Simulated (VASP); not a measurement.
AlP5: relaxation of cell and atoms with PBE

The system is AlP5.

```xyz
6
Lattice="2.7286 0.0000 0.0000 -1.3643 2.3630 0.0000 0.0000 0.0000 13.6867" Properties=species:S:1:pos:R:3 pbc="T T T"
Al    0.0000    0.0000    0.0000
P     0.0000    1.5754   11.4356
P     0.0000    0.0000    9.0624
P     0.0000    1.5754    6.8433
P     0.0000    0.0000    4.6243
P     0.0000    1.5754    2.2511
```

The cell was generated, and may not be a known phase.

- Program: VASP 6.6.1
- Task: relaxation of cell and atoms
- Functional: PBE
- Potentials or basis: VASP PAW PBE potentials, release 64 (Al, P)
- Cutoff: 600 eV
- k mesh: 6 × 6 × 2
- Occupations: gaussian, width 0.1 eV
- Spin: no spin polarisation
- Dipole correction: no
- Further INCAR settings: ALGO = Normal; EDIFF = 1e-07; IBRION = 2; EDIFFG = -0.04; NSW = 90; ISIF = 3

| Quantity | Value |
| --- | --- |
| Relaxed volume | 14.77 Å³/atom |
| Relaxed cell | a = 2.760 Å, b = 2.760 Å, c = 13.435 Å, α = 90.00°, β = 90.00°, γ = 120.00° |
| Space group after relaxing (to 0.1 Å) | P-6m2 (No. 187) |
| Energy gained by relaxing | 7.0 meV/atom |
| Ionic steps | 15 |
| Pressure after relaxing | 0.2 GPa |
| Largest force after relaxing | 0.039 eV/Å |

Forces in eV/Å, atoms in the order of the input:
```
Al   0.000  0.000  0.000
P    0.000  0.000  0.008
P    0.000  0.000 -0.039
P    0.000  0.000  0.000
P    0.000  0.000  0.039
P    0.000  0.000 -0.008
```

Stress tensor (GPa, compression positive):
```
0.11 0.00 0.00
0.00 0.11 0.00
0.00 0.00 0.35
```

The path:
| step | energy change (eV) | largest force (eV/Å) | pressure (GPa) | volume (Å³) |
| --- | --- | --- | --- | --- |
| 1 | 0.0000 | 0.0207 | 0.51 | 88.25 |
| 2 | -0.0229 | 0.1287 | -0.54 | 88.84 |
| 3 | -0.0274 | 0.1628 | -1.07 | 89.23 |
| 4 | -0.0277 | 0.1601 | -0.97 | 89.15 |
| 5 | -0.0313 | 0.1236 | 0.11 | 88.13 |
| 6 | -0.0316 | 0.1327 | -0.15 | 88.37 |
| 7 | -0.0344 | 0.1142 | 0.22 | 88.09 |
| 8 | -0.0352 | 0.0954 | 0.54 | 87.85 |
| 9 | -0.0370 | 0.0837 | 0.34 | 88.09 |
| 10 | -0.0391 | 0.0584 | -0.15 | 88.72 |
| 11 | -0.0409 | 0.0429 | -0.20 | 88.83 |
| 12 | -0.0415 | 0.0474 | -0.25 | 88.94 |
| 13 | -0.0415 | 0.0490 | -0.25 | 88.95 |
| 14 | -0.0421 | 0.0432 | 0.01 | 88.76 |
| 15 | -0.0422 | 0.0394 | 0.19 | 88.64 |

Final structure:
```
Al P
1.0
     2.76012    0.00000    0.00000
    -1.38006    2.39033    0.00000
     0.00000    0.00000   13.43477
Al P
1 5
Cartesian
  2.7601 0.0000 13.4348
  0.0000 1.5936 11.2997
  0.0000 0.0000 8.8891
  0.0000 1.5936 6.7174
  0.0000 0.0000 4.5457
  0.0000 1.5936 2.1351
```

Levels at points of the mesh, in eV from the Fermi level:
```csv
k point,band 11,band 12,band 13,band 14,band 15,band 16,band 17,band 18
"(0.00, 0.00, 0.00)",3.68,4.31,4.31,5.07,5.07,5.28,5.28,5.75
"(0.50, 0.00, 0.00)",-3.20,-2.88,-1.64,-0.80,0.49,1.01,1.45,1.88
"(0.00, 0.00, 0.50)",4.32,4.32,5.01,5.01,5.33,5.41,5.41,5.65
"(0.50, 0.00, 0.50)",-4.19,-2.57,-1.19,-0.44,0.50,0.74,1.01,1.38
```

It took 6.9 min on 1 thread of Intel(R) Xeon(R) 6975P-C (Granite Rapids), on a shared host, peak memory 0.24 GiB.

Caveat: the k points lie up to 0.44 Å⁻¹ apart in the final cell; the highest band isn't always empty, so the run may have too few bands.

Refining the calculation:

The output of the VASP run above holds a warning:

```
Your highest band is occupied at some k-points! Unless you are
performing a calculation for an insulator or semiconductor, without
unoccupied bands, you have included TOO FEW BANDS!! Please increase
the parameter NBANDS in file INCAR to ensure that the highest band
is unoccupied at all k-points. It is always recommended to include
a few unoccupied bands to accelerate the convergence of
molecular-dynamics runs (even for insulators or semiconductors),
since the presence of unoccupied bands improves wavefunction
prediction and helps to suppress 'band-crossings'.
```

With 18 bands the highest one wasn't always empty. A run without an empty band can't tell whether further states should be occupied, and if they should, its results are off.

The run was repeated with this line in the INCAR, all else as before:

```
NBANDS = 26
```

The warning no longer appears.

|  | first run | second run |
| --- | --- | --- |
| relaxed volume per atom (Å³) | 14.77 | 14.75 |
| relaxed length of the first cell vector (Å) | 2.760 | 2.756 |
| relaxed length of the third cell vector (Å) | 13.435 | 13.456 |

Here the values hardly move, which could only be known by checking.

Both runs used VASP 6.6.1, the later one in a build with local bug fixes. The second took 256 s on one core of an Intel Xeon 6975P-C, on a shared host.

The calculation was launched with:

```sh
cat potpaw_PBE.64/Al/POTCAR potpaw_PBE.64/P/POTCAR > POTCAR
mpirun -np 1 vasp_std > vasp.out
```
